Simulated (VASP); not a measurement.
# LiPd in VASP: work function with PBE

Aim: the work function of LiPd with PBE.

All numbers are computed with VASP 6.6.1; they aren't measurements. Logs are shortened: lines on timing, memory, paths and dates and some standing lists are left out, and cuts for length are marked.

## (1) The cell of the first run

The cell holds a slab with vacuum, 6 atoms: a = 2.767 Å, b = 2.767 Å, c = 25.372 Å, α = 90.00°, β = 90.00°, γ = 120.00°.

## (2) Work function, PBE (the (0 0 1) slab of LiPd, cut from the database cell, not relaxed)

INCAR reads:

```
  PREC = Accurate
  ENCUT = 520
  EDIFF = 1E-6
  ISMEAR = 0
  SIGMA = 0.05
  LREAL = False
  LASPH = True
  NELM = 60
  ALGO = Normal
  ISIF = 2
  LWAVE = False
  LCHARG = True
  LDIPOL = True
  IDIPOL = 3
  DIPOL = 0.5 0.5 0.500
  GGA = PE
  LELF = True
  LVHAR = True
  LVACPOTAV = True
```

KPOINTS reads:

```
regular mesh
0
Gamma
  11 11 1
```

POSCAR reads:

```
LiPd
1.0
    2.7669990074      0.0000000000      0.0000000000
   -1.3834995037      2.3962914327      0.0000000000
    0.0000000000      0.0000000000     25.3725000000
Pd Li
3 3
Direct
    0.0000000000      0.0000000000      0.2955956252
    0.0000000000      0.0000000000      0.4591191250
    0.0000000000      0.0000000000      0.6226426249
    0.6666666667      0.3333333334      0.3773573751
    0.6666666667      0.3333333334      0.5408808750
    0.6666666667      0.3333333334      0.7044043748
```

Potentials or basis: VASP PAW PBE potentials, release 64 (Pd, Li_sv).

The run is started by

```bash
$ cat potpaw_PBE.64/Pd/POTCAR potpaw_PBE.64/Li_sv/POTCAR > POTCAR
$ mpirun -np 1 vasp_std > vasp.out
```

OUTCAR:

```text
PREC = Accurate
   ENCUT = 520
   EDIFF = 1E-6
   ISMEAR = 0
   LREAL = False
   LASPH = True
   NELM = 60
   ISIF = 2
   GGA = PE

 ion  position               nearest neighbor table
   1  0.000  0.000  0.296-   4 2.62   4 2.62   4 2.62
   2  0.000  0.000  0.459-   4 2.62   4 2.62   4 2.62   5 2.62   5 2.62   5 2.62
   3  0.000  0.000  0.623-   6 2.62   5 2.62   6 2.62   6 2.62   5 2.62   5 2.62
   4  0.667  0.333  0.377-   1 2.62   2 2.62   1 2.62   1 2.62   2 2.62   2 2.62
   5  0.667  0.333  0.541-   3 2.62   3 2.62   3 2.62   2 2.62   2 2.62   2 2.62
   6  0.667  0.333  0.704-   3 2.62   3 2.62   3 2.62

  LATTYP: Found a hexagonal cell.
 ALAT       =     2.7669990074
 C/A-ratio  =     9.1696816414

  Lattice vectors:

 A1 = (   2.7669990074,   0.0000000000,   0.0000000000)
 A2 = (  -1.3834995037,   2.3962914327,   0.0000000000)
 A3 = (   0.0000000000,   0.0000000000,  25.3725000000)

Analysis of symmetry for initial positions (statically):
=====================================================================
 Subroutine PRICEL returns:
 Original cell was already a primitive cell.

 Routine SETGRP: Setting up the symmetry group for a
 hexagonal supercell.

 Subroutine GETGRP returns: Found  6 space group operations
 (whereof  6 operations were pure point group operations)
 out of a pool of 24 trial point group operations.

The static configuration has the point symmetry C_3v.

Analysis of symmetry for dynamics (positions and initial velocities):
=====================================================================
 Subroutine PRICEL returns:
 Original cell was already a primitive cell.

 Routine SETGRP: Setting up the symmetry group for a
 hexagonal supercell.

 Subroutine GETGRP returns: Found  6 space group operations
 (whereof  6 operations were pure point group operations)
 out of a pool of 24 trial point group operations.

The dynamic configuration has the point symmetry C_3v.

 Subroutine INISYM returns: Found  6 space group operations
 (whereof  6 operations are pure point group operations),
 and found     1 'primitive' translations

----------------------------------------------------------------------------------------

                                     Primitive cell

  volume of cell :     168.2333

  direct lattice vectors                    reciprocal lattice vectors
     2.766999007  0.000000000  0.000000000     0.361402370  0.208655756  0.000000000
[... 93 lines left out ...]
   POTIM  = 0.5000    time-step for ionic-motion
   TEBEG  =    0.0;   TEEND  =   0.0 temperature during run
   PSTRESS=    0.0 pullay stress
   NELECT =      39.0000    total number of electrons
   NUPDOWN=      -1.0000    fix difference up-down
   EMIN   =  10.00;   EMAX   =-10.00  energy-range for DOS
   EFERMI =   0.00;   METHOD = LEGACY
   ISMEAR =     0;   SIGMA  =   0.05  broadening in eV -4-tet -1-fermi 0-gaus
   EFERMI_NEDOS =   21; number of points for ismear=-14 and -15
   IALGO  =     38    algorithm
   IMIX   =      4    mixing-type and parameters
     AMIX     =   0.40;   BMIX     =  1.00
     AMIX_MAG =   1.60;   BMIX_MAG =  1.00
  volume/ion in A,a.u.               =      28.04       189.22
  Fermi-wavevector in a.u.,A,eV,Ry     =   1.005678  1.900456 13.760780  1.011389
  Thomas-Fermi vector in A             =   2.138373
   LORBIT       =      0    0 simple, 1 ext, 2 COOP (PROOUT), +10 PAW based schemes
   GGA     = PE    functional components
   LHFCALC =     F    Hartree Fock is set to
   AEXX    =    0.0000 exact exchange contribution
   IVDW    =     0    specifies the selected vdW correction
   LEPSILON=     F    determine dielectric tensor
   LRPA    =     F    only Hartree local field effects (RPA)
 non-spin polarized calculation
 Gauss-broadening in eV      SIGMA  =   0.05
  energy-cutoff  :      520.00
  volume of cell :      168.23
 maximum number of plane-waves:      4558
 NGX is ok and might be reduce to    24
   NGX = 11   NGY = 11   NGZ = 95

 dipolmoment           0.000000      0.000000      0.030295 electrons x Angstroem

 number of electron      39.0000016 magnetization

 dipolmoment           0.000000      0.000000     -0.049786 electrons x Angstroem

 Free energy of the ion-electron system (eV)
  ---------------------------------------------------
  ext. energy  EPLUGINS =         0.00000000
  ---------------------------------------------------
  free energy    TOTEN  =       -22.93138572 eV

  energy without entropy =      -22.92672102  energy(sigma->0) =      -22.92905337

 E-fermi :   0.8171     XC(G=0):  -6.0724

 val. band max:        0.8028332555   @ k =   0.4545   0.0000   0.0000
 cond. band min:       0.8347110286   @ k =   0.0909   0.0000   0.0000
 fundamental gap:      0.0318777731
 Fermi energy:         0.8171450018

 k-point     1 :       0.0000    0.0000    0.0000
  band No.  band energies     occupation
      1     -45.6060      2.00000
      2     -44.7611      2.00000
      3     -44.4927      2.00000
      4      -4.9361      2.00000
      5      -4.7128      2.00000
      6      -4.1781      2.00000
[... 405 lines left out ...]
     22       4.8113      0.00000
     23       5.1626      0.00000

------------------------ aborting loop because EDIFF is reached ----------------------------------------

  FORCE on cell =-STRESS in cart. coord.  units (eV):
  Direction    XX          YY          ZZ          XY          YZ          ZX
  --------------------------------------------------------------------------------------
  -------------------------------------------------------------------------------------
  Total        0.4710557      0.4710557     -0.1791463      0.0000000      0.0000000      0.0000000
  in kB        4.4861207      4.4861207     -1.7061082      0.0000000      0.0000000      0.0000000
  external PRESSURE =       2.4220444 kB  Pullay stress =       0.0000000 kB

 VOLUME and BASIS-vectors are now :
 -----------------------------------------------------------------------------
  energy-cutoff  :      520.00
  volume of cell :      168.23
      direct lattice vectors                 reciprocal lattice vectors
     2.766999007  0.000000000  0.000000000     0.361402370  0.208655756  0.000000000
    -1.383499504  2.396291433  0.000000000     0.000000000  0.417311512  0.000000000
     0.000000000  0.000000000 25.372500000     0.000000000  0.000000000  0.039412750

 POSITION                                       TOTAL-FORCE (eV/Angst)
 -----------------------------------------------------------------------------------
      0.00000      0.00000      7.50000         0.000000     -0.000000      0.100630
      0.00000      0.00000     11.64900         0.000000     -0.000000      0.125753
      0.00000      0.00000     15.79800         0.000000     -0.000000      0.331441
      1.38350      0.79876      9.57450        -0.000000     -0.000000     -0.248639
      1.38350      0.79876     13.72350        -0.000000      0.000000     -0.082487
      1.38350      0.79876     17.87250         0.000000     -0.000000     -0.226697
 -----------------------------------------------------------------------------------
    total drift:                               -0.000000     -0.000000     -0.001365

  FREE ENERGIE OF THE ION-ELECTRON SYSTEM (eV)
  ---------------------------------------------------
  free  energy   TOTEN  =       -22.9313857234 eV

  energy  without entropy=      -22.9267210165  energy(sigma->0) =      -22.92905337

 vacuum level on the upper side and lower side of the slab         4.606         5.964
```

Run time: 2.7 min. Hardware: 1 thread of Intel Xeon Platinum 8375C at 2.90GHz (Ice Lake), shared host; peak memory 0.34 GiB.

What came out:

```yaml
Free_energy: -22.9314 eV
Largest_force: 0.331 eV/Å
Work_function_of_the_upper_face: 3.79 eV
Work_function_of_the_lower_face: 5.15 eV
```

Forces in eV/Å, atoms in the order of the input:
```
Pd   0.000  0.000  0.101
Pd   0.000  0.000  0.126
Pd   0.000  0.000  0.331
Li   0.000  0.000 -0.249
Li   0.000  0.000 -0.082
Li   0.000  0.000 -0.227
```

Levels at points of the mesh, in eV from the Fermi level:
```tsv
k point	band 16	band 17	band 18	band 19	band 20	band 21	band 22	band 23
(0.00, 0.00, 0.00)	-1.68	-1.07	-1.07	-0.98	-0.98	-0.50	-0.50	-0.49
```

Caveat: the cutoff is under 1.25 times the usual one of these potentials, so pressure, stress and relaxed cells hold a basis-set (Pulay) error; the bands computed are all filled at some k points, so no gap is given.

Refining the calculation:

The output of the VASP run above holds a warning:

```
Your highest band is occupied at some k-points! Unless you are
performing a calculation for an insulator or semiconductor, without
unoccupied bands, you have included TOO FEW BANDS!! Please increase
the parameter NBANDS in file INCAR to ensure that the highest band
is unoccupied at all k-points. It is always recommended to include
a few unoccupied bands to accelerate the convergence of
molecular-dynamics runs (even for insulators or semiconductors),
since the presence of unoccupied bands improves wavefunction
prediction and helps to suppress 'band-crossings'.
```

With 23 bands the highest one wasn't always empty. A run without an empty band can't tell whether further states should be occupied, and if they should, its results are off.

The run was repeated with this line in the INCAR, and nothing else changed:

```
NBANDS = 33
```

The warning no longer appears.

|  | first run | second run |
| --- | --- | --- |
| energy per atom, σ → 0 (eV) | -3.8215 | -3.8215 |
| pressure (GPa) | 0.24 | 0.24 |
| largest force on an atom (eV/Å) | 0.331 | 0.331 |

Here the values hardly move, which could only be known by checking.

Both runs used VASP 6.6.1, the later one in a build with local bug fixes. The second took 146 s on one core of an Intel Xeon 6975P-C, on a shared host.
